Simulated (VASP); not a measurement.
# InP: zone-centre modes, functional by functional, part 2 of 3

Aim: the vibrations of InP at the zone centre, at several levels of theory. The starting structure is a measured crystal structure from the Crystallography Open Database.

VASP 6.6.1.

Results so far: LDA T2 302.8 cm⁻¹.

### Step 3. Modes with LDA at the measured cell

Level of this step: LDA; plane waves and PAW (In_d, P) (VASP).

A relaxation of the atoms in the fixed cell, not shown, had nothing to move.

File INCAR:

```
SYSTEM = InP
PREC = Accurate
ENCUT = 450
EDIFF = 1E-08
NELM = 100
ISMEAR = 0
SIGMA = 0.03
LREAL = .FALSE.
ALGO = Normal
GGA = CA
NBANDS = 15
LORBIT = 11
LWAVE = .FALSE.
LCHARG = .FALSE.
KPAR = 4
IBRION = 8
LEPSILON = .TRUE.
ISIF = 2
```

File POSCAR:

```
InP
1.0
    0.0000000000      2.9343500000      2.9343500000
    2.9343500000      0.0000000000      2.9343500000
    2.9343500000      2.9343500000      0.0000000000
In P
1 1
Direct
    0.0000000000      0.0000000000      0.0000000000
    0.7500000000      0.7500000000      0.7500000000
```

File KPOINTS:

```
Automatic mesh
0
Gamma
10 10 10
0 0 0
```

The projector-augmented-wave data sets are In_d and P (LDA family, release 64).

Started as:

```sh
> mpirun -np 4 vasp_std
```

What it wrote:

```text
[... set-up lines as in an earlier step ...]
 entering main loop
       N       E                     dE             d eps       ncg     rms          rms(c)
DAV:   1     0.106707327606E+03    0.10671E+03   -0.77280E+03  1417   0.119E+03
DAV:   2    -0.257535608934E+01   -0.10928E+03   -0.10473E+03  1459   0.289E+02
DAV:   3    -0.990500451370E+01   -0.73296E+01   -0.72895E+01  1837   0.781E+01
DAV:   4    -0.100925928013E+02   -0.18759E+00   -0.18752E+00  1699   0.138E+01
[...]
DAV:  13    -0.966991270755E+01    0.29946E-07   -0.33291E-07  1753   0.337E-03    0.102E-02
DAV:  14    -0.966991268263E+01    0.24920E-07   -0.41361E-08  1809   0.304E-03    0.285E-03
DAV:  15    -0.966991267356E+01    0.90699E-08   -0.30097E-08  1655   0.158E-03
   1 F= -.96699127E+01 E0= -.96699127E+01  d E =-.383387E-12
 Linear response reoptimize wavefunctions to high precision
DAV:   1    -0.966991267363E+01   -0.70031E-10   -0.13099E-09  1544   0.236E-04
DAV:   2    -0.966991267359E+01    0.32287E-10   -0.61982E-11  1006   0.723E-05
 Linear response G [H, r] |phi>, progress :
  Direction:   1
[...]
RMM:  17    -0.236980085070E+00    0.61386E-08    0.16018E-07  6092   0.615E-05    0.156E-05
 first order change of Fermi-energy   0.21754E-04
 force on displaced ion       1 direction 1 :  -7.835   0.000   0.000
 Born effective charge ion    1 direction 1 :   2.525   0.000   0.000
 Linear response progress:
  Degree of freedom:   2/  2
       N       E                     dE             d eps       ncg     rms          rms(c)
RMM:   1    -0.501936153164E-01   -0.50194E-01    0.34480E-02 10820   0.180E+00
RMM:   2    -0.482175288811E-01    0.19761E-02   -0.40404E-04  8373   0.639E-01    0.150E-01
RMM:   3    -0.487637426369E-01   -0.54621E-03   -0.15518E-03  9501   0.272E-01    0.573E-02
RMM:   4    -0.489993178954E-01   -0.23558E-03   -0.20634E-04  9651   0.103E-01    0.178E-02
[...]
RMM:  12    -0.490215554616E-01   -0.16022E-07    0.33629E-08 10586   0.483E-05    0.363E-05
RMM:  13    -0.490215225768E-01    0.32885E-07   -0.55497E-08  9517   0.299E-05    0.504E-05
RMM:  14    -0.490215322347E-01   -0.96579E-08   -0.54880E-08 10070   0.259E-05    0.527E-06
 first order change of Fermi-energy   0.97369E-04
 force on displaced ion       2 direction 1 :  -7.794  -0.000  -0.000
 Born effective charge ion    2 direction 1 :  -2.604   0.000   0.000
 Born effective charges drift removed
 Linear response finished
```

Wall time 2.2 min (4 MPI ranks of AMD EPYC 9R45, shared host); peak memory 1.5 GiB.

From OUTCAR (step 3):

```text
  Total       -0.4395266     -0.4395266     -0.4395266      0.0000000      0.0000000      0.0000000
  in kB      -13.9357399    -13.9357399    -13.9357399      0.0000000      0.0000000      0.0000000
  external PRESSURE =     -13.9357399 kB  Pullay stress =       0.0000000 kB

 POSITION                                       TOTAL-FORCE (eV/Angst)
 -----------------------------------------------------------------------------------
      0.00000      0.00000      0.00000         0.000000      0.000000      0.000000
      4.40152      4.40152      4.40152        -0.000000     -0.000000     -0.000000
 -----------------------------------------------------------------------------------
    total drift:                               -0.000000     -0.000000     -0.000000

 MACROSCOPIC STATIC DIELECTRIC TENSOR (including local field effects in DFT)
 ------------------------------------------------------
          17.212417     0.000000    -0.000000
[... 6 lines left out ...]
           3.021150    -0.000000     0.000000
           0.000000     3.021150     0.000000
           0.000000     0.000000     3.021150
 ------------------------------------------------------

[... 1 part as in an earlier step ...]

[... 1 further part left out ...]
```

With LDA at the measured cell the mode is T2 294.9 cm⁻¹, -7.9 cm⁻¹ from LDA.

### Step 4. Modes with PBEsol

PBEsol restores the gradient expansion of exchange and is tuned for the cells of solids. The cell comes from a relaxation at this level, not shown (50.81 Å³).

INCAR: that of step 3 with these lines changed.

```diff
@@ -9,3 +9,3 @@
 ALGO = Normal
-GGA = CA
+GGA = PS
 NBANDS = 15
```

File POSCAR:

```
InP
1.0
    0.0000000000      2.9396362114      2.9396362114
    2.9396362114      0.0000000000      2.9396362114
    2.9396362114      2.9396362114      0.0000000000
In P
1 1
Direct
    0.0000000000      0.0000000000      0.0000000000
    0.7500000000      0.7500000000      0.7500000000
```

KPOINTS is that of step 3.

Potentials, in the order of the species: In_d and P (PBE family, release 64).

Started as:

```sh
> mpirun -np 4 vasp_std
```

What it wrote:

```text
[banner, memory and clock lines left out]
running    4 mpi-ranks, on    1 nodes
[...]
|                                                                             |
|               ----> ADVICE to this user running VASP <----                  |
|                                                                             |
|     You enforced a specific xc type in the INCAR file but a different       |
|     [... a line on the potential file left out ...]
|     I HOPE YOU KNOW WHAT YOU ARE DOING!                                     |
|                                                                             |

 LDA part: xc-table for (Slater+PW92), standard interpolation
 POSCAR, INCAR and KPOINTS ok, starting setup
[...]
entering main loop
       N       E                     dE             d eps       ncg     rms          rms(c)
DAV:   1     0.105068194390E+03    0.10507E+03   -0.77467E+03  1410   0.120E+03
DAV:   2    -0.253814487664E+01   -0.10761E+03   -0.10372E+03  1543   0.286E+02
[...]
RMM:  23    -0.234788760745E+00    0.18859E-08   -0.39183E-07  4511   0.303E-05    0.884E-08
 first order change of Fermi-energy   0.23954E-04
 force on displaced ion       1 direction 1 :  -7.856   0.000   0.000
 Born effective charge ion    1 direction 1 :   2.547   0.000   0.000
 Linear response progress:
  Degree of freedom:   2/  2
       N       E                     dE             d eps       ncg     rms          rms(c)
RMM:   1    -0.498429167442E-01   -0.49843E-01    0.36823E-02 10661   0.179E+00
RMM:   2    -0.479475492411E-01    0.18954E-02   -0.43718E-04  8354   0.627E-01    0.144E-01
RMM:   3    -0.485009201467E-01   -0.55337E-03   -0.14508E-03  9515   0.265E-01    0.568E-02
RMM:   4    -0.487635938204E-01   -0.26267E-03   -0.19997E-04  9645   0.993E-02    0.171E-02
[...]
RMM:  11    -0.487926674112E-01   -0.12690E-06    0.12977E-06 10596   0.103E-04    0.489E-05
RMM:  12    -0.487926697187E-01   -0.23075E-08    0.14107E-06 10634   0.467E-05    0.585E-05
RMM:  13    -0.487926429000E-01    0.26819E-07    0.14092E-06 10260   0.287E-05    0.554E-05
 first order change of Fermi-energy   0.78410E-04
 force on displaced ion       2 direction 1 :  -7.831   0.000   0.000
 Born effective charge ion    2 direction 1 :  -2.614   0.000   0.000
 Born effective charges drift removed
 Linear response finished
```

Wall time 2.6 min (4 MPI ranks); peak memory 1.5 GiB.

OUTCAR, selected parts (step 4):

```text
  Total       -0.0000606     -0.0000606     -0.0000606      0.0000000     -0.0000000     -0.0000000
  in kB       -0.0019118     -0.0019118     -0.0019118      0.0000000     -0.0000000     -0.0000000
  external PRESSURE =      -0.0019118 kB  Pullay stress =       0.0000000 kB

 POSITION                                       TOTAL-FORCE (eV/Angst)
 -----------------------------------------------------------------------------------
      0.00000      0.00000      0.00000        -0.000000     -0.000000     -0.000000
      4.40945      4.40945      4.40945         0.000000      0.000000      0.000000
 -----------------------------------------------------------------------------------
    total drift:                               -0.000000     -0.000000     -0.000000

 MACROSCOPIC STATIC DIELECTRIC TENSOR (including local field effects in DFT)
 ------------------------------------------------------
          14.946786     0.000000     0.000000
[... 6 lines left out ...]
           3.031034     0.000000     0.000000
           0.000000     3.031034    -0.000000
           0.000000    -0.000000     3.031034
 ------------------------------------------------------

[... 1 part as in an earlier step ...]

[... 1 further part left out ...]
```

With PBEsol the mode is T2 295.6 cm⁻¹, -7.2 cm⁻¹ from LDA.

### Step 5. Modes with PBE

PBE, the usual starting point, adds the gradient of the density. The cell comes from a relaxation at this level, not shown (52.90 Å³).

INCAR: that of step 4 with these lines changed.

```diff
@@ -9,3 +9,3 @@
 ALGO = Normal
-GGA = PS
+GGA = PE
 NBANDS = 15
```

File POSCAR:

```
InP
1.0
    0.0000000000      2.9795609739      2.9795609739
    2.9795609739      0.0000000000      2.9795609739
    2.9795609739      2.9795609739      0.0000000000
In P
1 1
Direct
    0.0000000000      0.0000000000      0.0000000000
    0.7500000000      0.7500000000      0.7500000000
```

KPOINTS is that of step 4.

Started as:

```sh
> mpirun -np 4 vasp_std
```

What it wrote:

```text
[banner, memory and clock lines left out]
running    4 mpi-ranks, on    1 nodes
[...]
LDA part: xc-table for (Slater+PW92), standard interpolation
 POSCAR, INCAR and KPOINTS ok, starting setup
[...]
entering main loop
       N       E                     dE             d eps       ncg     rms          rms(c)
DAV:   1     0.108812252092E+03    0.10881E+03   -0.78834E+03  1424   0.119E+03
DAV:   2    -0.142534051015E+01   -0.11024E+03   -0.10599E+03  1522   0.294E+02
DAV:   3    -0.860919957173E+01   -0.71839E+01   -0.71484E+01  1788   0.775E+01
DAV:   4    -0.879933922781E+01   -0.19014E+00   -0.19008E+00  1755   0.141E+01
[...]
DAV:  14    -0.840779493493E+01   -0.36719E-06   -0.50099E-07  1634   0.624E-03    0.179E-03
DAV:  15    -0.840779489110E+01    0.43834E-07   -0.20059E-08  1865   0.103E-03    0.156E-03
DAV:  16    -0.840779489286E+01   -0.17581E-08   -0.34152E-09  1153   0.358E-04
   1 F= -.84077949E+01 E0= -.84077949E+01  d E =-.182913E-23
 Linear response reoptimize wavefunctions to high precision
[...]
RMM:  17    -0.234582456992E+00    0.46291E-08   -0.63708E-08  5407   0.883E-06    0.705E-06
 first order change of Fermi-energy   0.22437E-04
 force on displaced ion       1 direction 1 :  -7.179  -0.000  -0.000
 Born effective charge ion    1 direction 1 :   2.645   0.000   0.000
 Linear response progress:
  Degree of freedom:   2/  2
       N       E                     dE             d eps       ncg     rms          rms(c)
RMM:   1    -0.501103102698E-01   -0.50110E-01    0.38538E-02 10643   0.172E+00
RMM:   2    -0.482489791394E-01    0.18613E-02   -0.49774E-04  8363   0.597E-01    0.141E-01
RMM:   3    -0.488238526486E-01   -0.57487E-03   -0.13647E-03  9534   0.253E-01    0.561E-02
RMM:   4    -0.491370174847E-01   -0.31316E-03   -0.19237E-04  9645   0.980E-02    0.178E-02
[...]
RMM:  10    -0.491834518301E-01    0.77752E-07   -0.11507E-07  9615   0.236E-04    0.629E-05
RMM:  11    -0.491835994252E-01   -0.14760E-06   -0.23829E-08 10559   0.997E-05    0.539E-05
RMM:  12    -0.491836018925E-01   -0.24673E-08    0.70884E-08 10651   0.401E-05    0.522E-05
 first order change of Fermi-energy   0.10805E-03
 force on displaced ion       2 direction 1 :  -7.198   0.000   0.000
 Born effective charge ion    2 direction 1 :  -2.723   0.000   0.000
 Born effective charges drift removed
 Linear response finished
```

The job ended after 2.4 min (4 MPI ranks; peak memory 1.6 GiB; 9.5 min of CPU time).

Parts of OUTCAR (step 5):

```text
  Total        0.0015562      0.0015562      0.0015562     -0.0000000      0.0000000     -0.0000000
  in kB        0.0471296      0.0471296      0.0471296     -0.0000000      0.0000000     -0.0000000
  external PRESSURE =       0.0471296 kB  Pullay stress =       0.0000000 kB

 POSITION                                       TOTAL-FORCE (eV/Angst)
 -----------------------------------------------------------------------------------
      0.00000      0.00000      0.00000         0.000000      0.000000      0.000000
      4.46934      4.46934      4.46934        -0.000000     -0.000000     -0.000000
 -----------------------------------------------------------------------------------
    total drift:                                0.000000      0.000000      0.000000

 MACROSCOPIC STATIC DIELECTRIC TENSOR (including local field effects in DFT)
 ------------------------------------------------------
          18.709423     0.000000     0.000000
           0.000000    18.709423    -0.000000
           0.000000    -0.000000    18.709423
 ------------------------------------------------------

 MACROSCOPIC STATIC DIELECTRIC TENSOR IONIC CONTRIBUTION
 ------------------------------------------------------
           3.436689    -0.000000    -0.000000
          -0.000000     3.436689    -0.000000
          -0.000000    -0.000000     3.436689
 ------------------------------------------------------

[... 1 part as in an earlier step ...]

[... 1 further part left out ...]
```

With PBE the mode is T2 283.2 cm⁻¹, -19.6 cm⁻¹ from LDA.

### Step 6. Modes with PBEsol + D3(BJ)

D3 with Becke-Johnson damping keeps a finite attraction at short range. The cell comes from a relaxation at this level, not shown (49.41 Å³).

INCAR: that of step 5 with these lines changed.

```diff
@@ -9,3 +9,4 @@
 ALGO = Normal
-GGA = PE
+GGA = PS
+IVDW = 12
 NBANDS = 15
@@ -15,4 +16,6 @@
 KPAR = 4
-IBRION = 8
-LEPSILON = .TRUE.
+IBRION = 6
+NFREE = 2
+POTIM = 0.015
+NSW = 1
 ISIF = 2
```

File POSCAR:

```
InP
1.0
    0.0000000000      2.9124716241      2.9124716241
    2.9124716241      0.0000000000      2.9124716241
    2.9124716241      2.9124716241      0.0000000000
In P
1 1
Direct
    0.0000000000      0.0000000000      0.0000000000
    0.7500000000      0.7500000000      0.7500000000
```

KPOINTS is that of step 5.

Started as:

```sh
> mpirun -np 4 vasp_std
```

What it wrote:

```text
[banner, memory and clock lines left out]
running    4 mpi-ranks, on    1 nodes
[...]
[... a notice as in an earlier step ...]

 LDA part: xc-table for (Slater+PW92), standard interpolation
 POSCAR, INCAR and KPOINTS ok, starting setup
[...]
entering main loop
       N       E                     dE             d eps       ncg     rms          rms(c)
DAV:   1     0.105501196172E+03    0.10550E+03   -0.78372E+03  1424   0.120E+03
DAV:   2    -0.276832570053E+01   -0.10827E+03   -0.10440E+03  1557   0.294E+02
DAV:   3    -0.938630136496E+01   -0.66180E+01   -0.65890E+01  1837   0.745E+01
DAV:   4    -0.955490346751E+01   -0.16860E+00   -0.16856E+00  1781   0.129E+01
[...]
DAV:  14    -0.914761318831E+01   -0.67060E-07   -0.13743E-07  1704   0.400E-03    0.200E-03
DAV:  15    -0.914761317727E+01    0.11038E-07   -0.97332E-09  1385   0.106E-03    0.116E-03
DAV:  16    -0.914761318079E+01   -0.35177E-08   -0.14041E-09   936   0.416E-04
   1 F= -.97556900E+01 E0= -.97556900E+01  d E =-.618819E-20
[... from here on, the cycles between the ionic steps are left out ...]
   2 F= -.97547460E+01 E0= -.97547460E+01  d E =-.900028E-18
   3 F= -.97547459E+01 E0= -.97547459E+01  d E =-.911767E-18
   4 F= -.97547433E+01 E0= -.97547433E+01  d E =-.912279E-18
   5 F= -.97547434E+01 E0= -.97547434E+01  d E =-.912558E-18
 Finite differences progress:
  Degree of freedom:   2/  2
  Displacement:        2/  2
  Total:               4/  4
```

Wall time 29 s (4 MPI ranks); peak memory 1.1 GiB.

OUTCAR, selected parts (step 6):

```text
 Edisp (eV)   -0.60808

 Edisp (eV)   -0.60808

  Total       0.00152     0.00431     0.00431     0.00000    -0.13446     0.00000
  in kB       0.04933     0.13973     0.13973     0.00000    -4.35996     0.00000
  external pressure =        0.11 kB  Pullay stress =        0.00 kB

 POSITION                                       TOTAL-FORCE (eV/Angst)
 -----------------------------------------------------------------------------------
      0.00000      0.00000      0.00000        -0.126184     -0.000000     -0.000000
      4.35371      4.36871      4.36871         0.126184      0.000000      0.000000
 -----------------------------------------------------------------------------------
    total drift:                               -0.000034     -0.000000      0.000000

  FREE ENERGIE OF THE ION-ELECTRON SYSTEM (eV)
  ---------------------------------------------------
  free  energy   TOTEN  =        -9.7547433828 eV

  energy  without entropy=       -9.7547433828  energy(sigma->0) =       -9.75474338

[... 1 part as in an earlier step ...]

[... 2 further parts left out ...]
[key lines of the parts left out:]
E-fermi :   5.4902
```

The last energy, forces and stress in OUTCAR belong to the last displaced cell, not to that of POSCAR.

With PBEsol + D3(BJ) the mode is T2 306.2 cm⁻¹, +3.4 cm⁻¹ from LDA.

### Step 7. Modes with r2SCAN

r2SCAN adds the kinetic-energy density, costs more than a GGA and is run with LASPH. The cell comes from a relaxation at this level, not shown (51.48 Å³).

INCAR: that of step 6 with these lines changed.

```diff
@@ -9,4 +9,4 @@
 ALGO = Normal
-GGA = PS
-IVDW = 12
+METAGGA = R2SCAN
+LASPH = .TRUE.
 NBANDS = 15
```

File POSCAR:

```
InP
1.0
    0.0000000000      2.9526683347      2.9526683347
    2.9526683347      0.0000000000      2.9526683347
    2.9526683347      2.9526683347      0.0000000000
In P
1 1
Direct
    0.0000000000      0.0000000000      0.0000000000
    0.7500000000      0.7500000000      0.7500000000
```

KPOINTS is that of step 6.

Started as:

```sh
> mpirun -np 4 vasp_std
```

What it wrote:

```text
[banner, memory and clock lines left out]
running    4 mpi-ranks, on    1 nodes
[...]
[... a notice as in an earlier step ...]

 LDA part: xc-table for (None), standard interpolation
 POSCAR, INCAR and KPOINTS ok, starting setup
[...]
entering main loop
       N       E                     dE             d eps       ncg     rms          rms(c)
DAV:   1     0.822931701833E+02    0.82293E+02   -0.78760E+03  1417   0.120E+03
DAV:   2    -0.284463119032E+02   -0.11074E+03   -0.10648E+03  1557   0.299E+02
DAV:   3    -0.356950090458E+02   -0.72487E+01   -0.72127E+01  1823   0.789E+01
DAV:   4    -0.358936250971E+02   -0.19862E+00   -0.19856E+00  1874   0.141E+01
[...]
DAV:  16    -0.322980595411E+02    0.34291E-07   -0.30575E-08  1625   0.236E-03    0.719E-03
DAV:  17    -0.322980595820E+02   -0.40893E-07   -0.12763E-08  1230   0.122E-03    0.116E-03
DAV:  18    -0.322980595768E+02    0.52382E-08   -0.25481E-09   880   0.581E-04
   1 F= -.32298060E+02 E0= -.32298060E+02  d E =-.374801E-25
[... from here on, the cycles between the ionic steps are left out ...]
   2 F= -.32297185E+02 E0= -.32297185E+02  d E =-.971574E-23
   3 F= -.32297186E+02 E0= -.32297186E+02  d E =-.975229E-23
   4 F= -.32297179E+02 E0= -.32297179E+02  d E =-.972437E-23
   5 F= -.32297178E+02 E0= -.32297178E+02  d E =-.971111E-23
 Finite differences progress:
  Degree of freedom:   2/  2
  Displacement:        2/  2
  Total:               4/  4
```

Run time: 3.1 min. Hardware: 4 MPI ranks; peak memory 1.2 GiB.

Parts of OUTCAR (step 7):

```text
  Total       -0.0046370     -0.0022387     -0.0022387      0.0000000     -0.1136801      0.0000000
  in kB       -0.1443037     -0.0696693     -0.0696693      0.0000000     -3.5376994      0.0000000
  external PRESSURE =      -0.0945474 kB  Pullay stress =       0.0000000 kB

 POSITION                                       TOTAL-FORCE (eV/Angst)
 -----------------------------------------------------------------------------------
      0.00000      0.00000      0.00000        -0.117328     -0.000000     -0.000000
      4.41400      4.42900      4.42900         0.117328      0.000000      0.000000
 -----------------------------------------------------------------------------------
    total drift:                                0.000205     -0.000000     -0.000000

  FREE ENERGIE OF THE ION-ELECTRON SYSTEM (eV)
  ---------------------------------------------------
  free  energy   TOTEN  =       -32.2971782874 eV

  energy  without entropy=      -32.2971782874  energy(sigma->0) =      -32.29717829

[... 1 part as in an earlier step ...]

[... 2 further parts left out ...]
[key lines of the parts left out:]
E-fermi :   4.9876
```

With r2SCAN the mode is T2 295.2 cm⁻¹, -7.6 cm⁻¹ from LDA.

### Rerun: too coarse a k mesh for the dielectric tensor

The dielectric tensor of the phonon run in step 5 comes from a 10×10×10 mesh. It converges far more slowly with the k mesh than the energy does, because the transitions with the least energy weigh most and often lie in a small part of the zone. VASP doesn't warn of that, so only denser meshes can show it.

The rerun has a denser mesh (without the modes, to save time). Changes to INCAR:

```diff
-KPAR = 4
-IBRION = 8
```

KPOINTS:

```
Automatic mesh
0
Gamma
40 40 40
0 0 0
```

VASP rounds the bands to 16 for these ranks. Before and after:

| run | k mesh | ε∞ xx | wall time |
| --- | --- | --- | --- |
| first run | 10×10×10 | 18.709 | 2.4 min |
| the same again | 10×10×10 | 18.710 | 62 s (on 32 ranks) |
| test | 15×15×15 | 13.536 | 95 s (on 32 ranks) |
| test | 20×20×20 | 12.408 | 3.4 min (on 32 ranks) |
| test | 30×30×30 | 11.927 | 11 min (on 32 ranks) |
| rerun | 40×40×40 | 11.847 | 35 min |

The last step of the series changes these results by at most 0.080 in ε∞, which is about how well the rerun is converged in this setting. The first run was on 4 MPI ranks of AMD EPYC 9R45 (Zen 5), shared host. The new runs used another build of VASP 6.6.1, and the rerun was on 8 MPI ranks of AMD EPYC (Zen 4) in a virtual machine, shared host.

The same test was made on these other runs of the study:

| run | quantity | first | rerun | wall time, on various hosts |
| --- | --- | --- | --- | --- |
| LDA phonon run (step 3), rerun on 40×40×40 | ε∞ xx | 17.212 | 11.896 | 2.2 min (4 ranks) → 55 min (8 ranks) |
| PBEsol phonon run (step 4), rerun on 40×40×40 | ε∞ xx | 14.947 | 11.528 | 2.6 min (4 ranks) → 50 min (8 ranks) |

ε∞ xx goes from 18.709 to 11.847 (-36.7 %). The new values replace the first ones. Whatever else rests on the first run is still printed as it gave it, and may be off too.

[end of part 2 of 3]

[Lines on the potential files, build, host, timing and source positions are cut from VASP's logs without a mark.]

[Logs are printed without paths, hosts, clocks, repeated set-up lines and the standing remarks that a program may print on its own settings, such as how far it seeks lower states.]

[Hosts, paths, dates, database ids (printed as entryN), source tags and the programs' standing remarks are cut or masked in the printed files.]
